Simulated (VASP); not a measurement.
# Nb2SnSe (P-6m2) in VASP: single point with PBE

Aim: the single point of Nb2SnSe with PBE.

Program: VASP 6.6.1. These are calculated values, not measurements. Logs are shortened: lines on timing, memory, paths and dates and some standing lists are left out, and cuts for length are marked.

## Step 1: The structure

It takes space group P-6m2 (No. 187, hexagonal). The conventional cell has a = 3.383 Å, b = 3.383 Å, c = 7.780 Å, α = 90.00°, β = 90.00°, γ = 120.00°. Nb (site symmetry 3m) has 3 Se at 2.62 Å and 3 Sn at 2.90 Å as nearest neighbours. Sn (site symmetry -6m2) has 6 Nb at 2.90 Å as nearest neighbours. Around Se (site symmetry -6m2) lie 6 Nb at 2.62 Å.

The cell was built by a generator and needn't be a form met in nature.

## Step 2: Single point, PBE

Input file INCAR:

```
  PREC = Normal
  ENCUT = 520
  EDIFF = 1E-5
  ISMEAR = 0
  SIGMA = 0.15
  LREAL = Auto
  LASPH = True
  NELM = 80
  ALGO = Fast
  ISIF = 2
  LWAVE = False
  LCHARG = False
  GGA = PE
```

Input file KPOINTS:

```
regular mesh
0
Gamma
  8 8 3
```

Input file POSCAR:

```
Nb2SnSe
1.0
    3.3831750000      0.0000000000      0.0000000000
   -3.3831760000      5.8598320000      0.0000000000
    0.0000000000      0.0000000000      7.7798200000
Nb Sn Se
4 2 2
Direct
    0.6666670000      0.1666665000      0.7250750000
    0.6666670000      0.6666665000      0.7250750000
    0.6666670000      0.1666665000      0.2749250000
    0.6666670000      0.6666665000      0.2749250000
    0.0000000000      0.0000000000      0.0000000000
    0.0000000000      0.5000000000      0.0000000000
    0.3333330000      0.3333335000      0.5000000000
    0.3333330000      0.8333335000      0.5000000000
```

Potentials or basis: VASP PAW PBE potentials, release 64 (Nb_sv, Sn_d, Se).

On the command line:

```console
$ cat potpaw_PBE.64/Nb_sv/POTCAR potpaw_PBE.64/Sn_d/POTCAR potpaw_PBE.64/Se/POTCAR > POTCAR
$ mpirun -np 1 vasp_std > vasp.out
```

OUTCAR:

```text
PREC = Normal
   ENCUT = 520
   EDIFF = 1E-5
   ISMEAR = 0
   LREAL = Auto
   LASPH = True
   NELM = 80
   ISIF = 2
   GGA = PE

 ion  position               nearest neighbor table
   1  0.667  0.167  0.725-   7 2.62   8 2.62   7 2.62   5 2.90   5 2.90   6 2.90
   2  0.667  0.667  0.725-   8 2.62   7 2.62   8 2.62   6 2.90   6 2.90   5 2.90
   3  0.667  0.167  0.275-   7 2.62   8 2.62   7 2.62   5 2.90   5 2.90   6 2.90
   4  0.667  0.667  0.275-   8 2.62   7 2.62   8 2.62   6 2.90   6 2.90   5 2.90
   5  0.000  0.000  0.000-   1 2.90   3 2.90   1 2.90   3 2.90   2 2.90   4 2.90   6 3.38   6 3.38
                             6 3.38   6 3.38
   6  0.000  0.500  0.000-   2 2.90   4 2.90   2 2.90   4 2.90   3 2.90   1 2.90   5 3.38   5 3.38
                             5 3.38   5 3.38
   7  0.333  0.333  0.500-   1 2.62   3 2.62   2 2.62   4 2.62   3 2.62   1 2.62
   8  0.333  0.833  0.500-   2 2.62   4 2.62   1 2.62   3 2.62   2 2.62   4 2.62

  LATTYP: Found a simple orthorhombic cell.
 ALAT       =     3.3831750000
 B/A-ratio  =     1.7320511058
 C/A-ratio  =     2.2995618022

  Lattice vectors:

 A1 = (   3.3831750000,   0.0000000000,   0.0000000000)
 A2 = (  -0.0000010000,   5.8598320000,   0.0000000000)
 A3 = (   0.0000000000,   0.0000000000,   7.7798200000)

Analysis of symmetry for initial positions (statically):
=====================================================================
 Subroutine PRICEL returns following result:

  LATTYP: Found a hexagonal cell.
 ALAT       =     3.3831750000
 C/A-ratio  =     2.2995618022

  Lattice vectors:

 A1 = (   3.3831750000,   0.0000000000,   0.0000000000)
 A2 = (  -1.6915880000,   2.9299160000,   0.0000000000)
 A3 = (   0.0000000000,   0.0000000000,   7.7798200000)

   2 primitive cells build up your supercell.

 Routine SETGRP: Setting up the symmetry group for a
 simple orthorhombic supercell.

 Subroutine GETGRP returns: Found  4 space group operations
 (whereof  4 operations were pure point group operations)
 out of a pool of  8 trial point group operations.

The static configuration has the point symmetry C_2v.

Analysis of symmetry for dynamics (positions and initial velocities):
=====================================================================
 Subroutine PRICEL returns following result:

  LATTYP: Found a hexagonal cell.
 ALAT       =     3.3831750000
 C/A-ratio  =     2.2995618022

  Lattice vectors:

 A1 = (   3.3831750000,   0.0000000000,   0.0000000000)
 A2 = (  -1.6915880000,   2.9299160000,   0.0000000000)
 A3 = (   0.0000000000,   0.0000000000,   7.7798200000)

   2 primitive cells build up your supercell.

 Routine SETGRP: Setting up the symmetry group for a
 simple orthorhombic supercell.

 Subroutine GETGRP returns: Found  4 space group operations
 (whereof  4 operations were pure point group operations)
 out of a pool of  8 trial point group operations.

The dynamic configuration has the point symmetry C_2v.

 Subroutine INISYM returns: Found  4 space group operations
 (whereof  4 operations are pure point group operations),
 and found     2 'primitive' translations

----------------------------------------------------------------------------------------

                                     Primitive cell

  volume of cell :      77.1168

  direct lattice vectors                    reciprocal lattice vectors
     3.383175000  0.000000000  0.000000000     0.295580335  0.170653407  0.000000000
    -1.691588000  2.929916000  0.000000000     0.000000000  0.341306713  0.000000000
     0.000000000  0.000000000  7.779820000     0.000000000  0.000000000  0.128537678

  length of vectors
     3.383175000  3.383175687  7.779820000     0.341306783  0.341306713  0.128537678

  position of ions in fractional coordinates (direct lattice)
     0.666667000  0.333333000  0.725075000
     0.666667000  0.333333000  0.274925000
     0.000000000  0.000000000  0.000000000
     0.333333000  0.666667000  0.500000000

  ion indices of the primitive-cell ions
   primitive index   ion index
                 1           1
                 2           3
                 3           5
                 4           7

----------------------------------------------------------------------------------------

 KPOINTS: regular mesh

Automatic generation of k-mesh.
 Grid dimensions read from file:
 generate k-points for:    8    8    3

 Generating k-lattice:

  Cartesian coordinates                     Fractional coordinates (reciprocal lattice)
     0.036947542  0.021331676  0.000000000     0.125000000  0.000000000  0.000000000
     0.000000000  0.021331670  0.000000000     0.000000000  0.125000000  0.000000000
     0.000000000  0.000000000  0.042845893     0.000000000  0.000000000  0.333333333

  Length of vectors
     0.042663348  0.021331670  0.042845893

  Shift w.r.t. Gamma in fractional coordinates (k-lattice)
     0.000000000  0.000000000  0.000000000

 Subroutine IBZKPT returns following result:
 ===========================================

 Found     50 irreducible k-points:

 Following reciprocal coordinates:
            Coordinates               Weight
  0.000000  0.000000  0.000000      1.000000
  0.125000  0.000000  0.000000      4.000000
  0.250000  0.000000  0.000000      4.000000
  0.375000  0.000000  0.000000      4.000000
  0.500000  0.000000  0.000000      1.000000
  0.000000  0.125000  0.000000      2.000000
[... 16 lines left out ...]
 -0.375000  0.375000  0.000000      2.000000
  0.000000  0.500000  0.000000      1.000000
 [... further k-points ...]
   k-points           NKPTS =     50   k-points in BZ     NKDIM =     50   number of bands    NBANDS=     55
   number of dos      NEDOS =    301   number of ions     NIONS =      8
   total plane-waves  NPLWV =  38400
   dimension x,y,z NGX =    20 NGY =   40 NGZ =   48
   dimension x,y,z NGXF=    40 NGYF=   80 NGZF=   96
   ions per type =               4   2   2
   NGX,Y,Z   is equivalent  to a cutoff of   9.83,  9.83, 10.26 a.u.
   NGXF,Y,Z  is equivalent  to a cutoff of  19.66, 19.66, 20.51 a.u.
 SYSTEM =  unknown system
   PREC   = normal    normal or accurate (medium, high low for compatibility)
   ISTART =      0    job   : 0-new  1-cont  2-samecut
   ICHARG =      2    charge: 1-file 2-atom 10-const
   ISPIN  =      1    spin polarized calculation?
   LNONCOLLINEAR =      F non collinear calculations
   LSORBIT =      F    spin-orbit coupling
   LASPH  =      T    aspherical Exc in radial PAW
   ENCUT  =  520.0 eV  38.22 Ry    6.18 a.u.   6.29 12.58 14.47*2*pi/ulx,y,z
   NELM   =     80;   NELMIN=  2; NELMDL= -5     # of ELM steps
   EDIFF  = 0.1E-04   stopping-criterion for ELM
   LREAL  =      T    real-space projection
   EDIFFG = 0.1E-03   stopping-criterion for IOM
   NSW    =      0    number of steps for IOM
   IBRION =     -1    ionic relax: 0-MD 1-quasi-New 2-CG
   NFREE  =      0    steps in history (QN), initial steepest desc. (CG)
   ISIF   =      2    stress and relaxation
   ISYM   =      2    0-nonsym 1-usesym 2-fastsym
   POTIM  = 0.5000    time-step for ionic-motion
   TEBEG  =    0.0;   TEEND  =   0.0 temperature during run
   PSTRESS=    0.0 pullay stress
   NELECT =      92.0000    total number of electrons
   NUPDOWN=      -1.0000    fix difference up-down
   EMIN   =  10.00;   EMAX   =-10.00  energy-range for DOS
   EFERMI =   0.00;   METHOD = LEGACY
   ISMEAR =     0;   SIGMA  =   0.15  broadening in eV -4-tet -1-fermi 0-gaus
   EFERMI_NEDOS =   21; number of points for ismear=-14 and -15
   IALGO  =     68    algorithm
   IMIX   =      4    mixing-type and parameters
     AMIX     =   0.40;   BMIX     =  1.00
     AMIX_MAG =   1.60;   BMIX_MAG =  1.00
  volume/ion in A,a.u.               =      19.28       130.10
  Fermi-wavevector in a.u.,A,eV,Ry     =   1.378090  2.604213 25.839276  1.899133
  Thomas-Fermi vector in A             =   2.503184
   LORBIT       =      0    0 simple, 1 ext, 2 COOP (PROOUT), +10 PAW based schemes
   GGA     = PE    functional components
   LHFCALC =     F    Hartree Fock is set to
   AEXX    =    0.0000 exact exchange contribution
   IVDW    =     0    specifies the selected vdW correction
   LEPSILON=     F    determine dielectric tensor
   LRPA    =     F    only Hartree local field effects (RPA)
 non-spin polarized calculation
 RMM-DIIS sequential band-by-band and
 Gauss-broadening in eV      SIGMA  =   0.15
  energy-cutoff  :      520.00
  volume of cell :      154.23
 maximum number of plane-waves:      4187
   NGX = 13   NGY = 25   NGZ = 29

 number of electron      91.9999965 magnetization

 Free energy of the ion-electron system (eV)
  ---------------------------------------------------
  entropy T*S    EENTRO =        -0.07455771
  ext. energy  EPLUGINS =         0.00000000
  ---------------------------------------------------
  free energy    TOTEN  =       -58.00339580 eV

  energy without entropy =      -57.92883809  energy(sigma->0) =      -57.96611695

 E-fermi :  10.4241     XC(G=0): -11.7493

 val. band max:       10.4209493525   @ k =   0.2500   0.1250   0.0000
 cond. band min:      10.4248074291   @ k =  -0.2500   0.2500   0.3333
 fundamental gap:      0.0038580767
 Fermi energy:        10.4240924936

 k-point     1 :       0.0000    0.0000    0.0000
  band No.  band energies     occupation
      1     -44.8592      2.00000
      2     -44.8532      2.00000
      3     -44.8309      2.00000
      4     -44.8255      2.00000
      5     -21.1571      2.00000
      6     -21.0863      2.00000
[... 47 lines left out ...]
     54      12.6280      0.00000
     55      12.9379      0.00000

 k-point     2 :       0.1250    0.0000    0.0000
  band No.  band energies     occupation
      1     -44.8551      2.00000
      2     -44.8492      2.00000
      3     -44.8309      2.00000
      4     -44.8255      2.00000
      5     -21.1466      2.00000
      6     -21.0845      2.00000
[... 47 lines left out ...]
     54      12.2262      0.00000
     55      12.9648      0.00000
[... 1216 lines left out ...]
     54      12.4829      0.00000
     55      13.8218      0.00000

 k-point    24 :       0.0000    0.5000    0.0000
  band No.  band energies     occupation
      1     -44.8451      2.00000
      2     -44.8451      2.00000
      3     -44.8394      2.00000
      4     -44.8394      2.00000
      5     -21.1211      2.00000
      6     -21.1211      2.00000
[... 47 lines left out ...]
     54      11.9502      0.00000
     55      13.2902      0.00000

 [... further k-points ...]
[... 5 lines left out ...]
  --------------------------------------------------------------------------------------
  -------------------------------------------------------------------------------------
  Total       -0.0338225      0.1192153      0.2087103     -0.0000000      0.0000000      0.0000000
  in kB       -0.3513472      1.2384066      2.1680795     -0.0000002      0.0000000      0.0000000
  external PRESSURE =       1.0183796 kB  Pullay stress =       0.0000000 kB

 VOLUME and BASIS-vectors are now :
 -----------------------------------------------------------------------------
  energy-cutoff  :      520.00
  volume of cell :      154.23
      direct lattice vectors                 reciprocal lattice vectors
     3.383175000  0.000000000  0.000000000     0.295580335  0.170653407  0.000000000
    -3.383176000  5.859832000  0.000000000     0.000000000  0.170653357  0.000000000
     0.000000000  0.000000000  7.779820000     0.000000000  0.000000000  0.128537678

 POSITION                                       TOTAL-FORCE (eV/Angst)
 -----------------------------------------------------------------------------------
      1.69159      0.97664      5.64095         0.000000     -0.000336     -0.033618
      0.00000      3.90655      5.64095         0.000000     -0.000336     -0.033618
      1.69159      0.97664      2.13887         0.000000     -0.000336      0.033618
      0.00000      3.90655      2.13887         0.000000     -0.000336      0.033618
      0.00000      0.00000      0.00000        -0.000000      0.001196      0.000000
     -1.69159      2.92992      0.00000        -0.000000      0.001196      0.000000
     -0.00000      1.95328      3.88991         0.000000     -0.000524      0.000000
     -1.69159      4.88319      3.88991         0.000000     -0.000524      0.000000
 -----------------------------------------------------------------------------------
    total drift:                               -0.011795      0.001457      0.000000

  FREE ENERGIE OF THE ION-ELECTRON SYSTEM (eV)
  ---------------------------------------------------
  free  energy   TOTEN  =       -58.0033958036 eV

  energy  without entropy=      -57.9288380934  energy(sigma->0) =      -57.96611695
```

Run time: 24 min. Hardware: 1 thread of Intel Xeon Platinum 8488C (Sapphire Rapids), shared host; peak memory 0.37 GiB.

What came out:

| Quantity | Value |
| --- | --- |
| Free energy | -58.0034 eV |
| Pressure | 0.1 GPa |
| Largest force | 0.034 eV/Å |
| Band gap on the k mesh | none (metal or under the smearing width) |

Forces on the atoms (eV/Å):
```
Nb   0.000  0.000 -0.034
Nb   0.000  0.000 -0.034
Nb   0.000  0.000  0.034
Nb   0.000  0.000  0.034
Sn   0.000  0.001  0.000
Sn   0.000  0.001  0.000
Se   0.000 -0.001  0.000
Se   0.000 -0.001  0.000
```

Levels at points of the mesh, in eV from the Fermi level:
| k point | band 43 | band 44 | band 45 | band 46 | band 47 | band 48 | band 49 | band 50 |
| --- | --- | --- | --- | --- | --- | --- | --- | --- |
| (0.00, 0.00, 0.00) | -0.47 | -0.47 | -0.01 | -0.01 | 0.24 | 0.44 | 0.88 | 1.06 |
| (0.50, 0.00, 0.00) | -1.94 | -1.94 | 0.44 | 0.44 | 0.88 | 0.88 | 1.23 | 1.23 |
| (0.00, 0.50, 0.00) | -0.92 | -0.92 | 0.13 | 0.13 | 0.44 | 0.45 | 0.65 | 0.66 |
| (0.50, 0.50, 0.00) | -1.15 | -1.15 | -0.27 | -0.27 | 0.06 | 0.06 | 0.87 | 0.87 |

A closer look at the VASP input:

There is a warning in the output of the VASP run above:

```
You have a (more or less) 'small supercell' and for smaller cells
it is recommended to use the reciprocal-space projection scheme!
The real-space optimization is not efficient for small cells and it
is also less accurate ...
Therefore, set LREAL=.FALSE. in the INCAR file.
```

LREAL = Auto evaluates the projectors on a real-space grid. That approximation is meant to save time in large cells, and LREAL = .FALSE. avoids its error.

So the calculation was run again with this line in the INCAR, and nothing else changed:

```
LREAL = .FALSE.
```

The warning no longer appears.

|  | first run | second run |
| --- | --- | --- |
| energy per atom, σ → 0 (eV) | -7.2458 | -7.2456 |
| pressure (GPa) | 0.10 | 0.30 |
| largest force on an atom (eV/Å) | 0.034 | 0.033 |

Here the changes are small in absolute terms, which could only be known by checking.

Both runs used VASP 6.6.1, the later one in a build with local bug fixes. The second took 9.4 min on one core of an Intel Xeon 6975P-C, on a shared host.
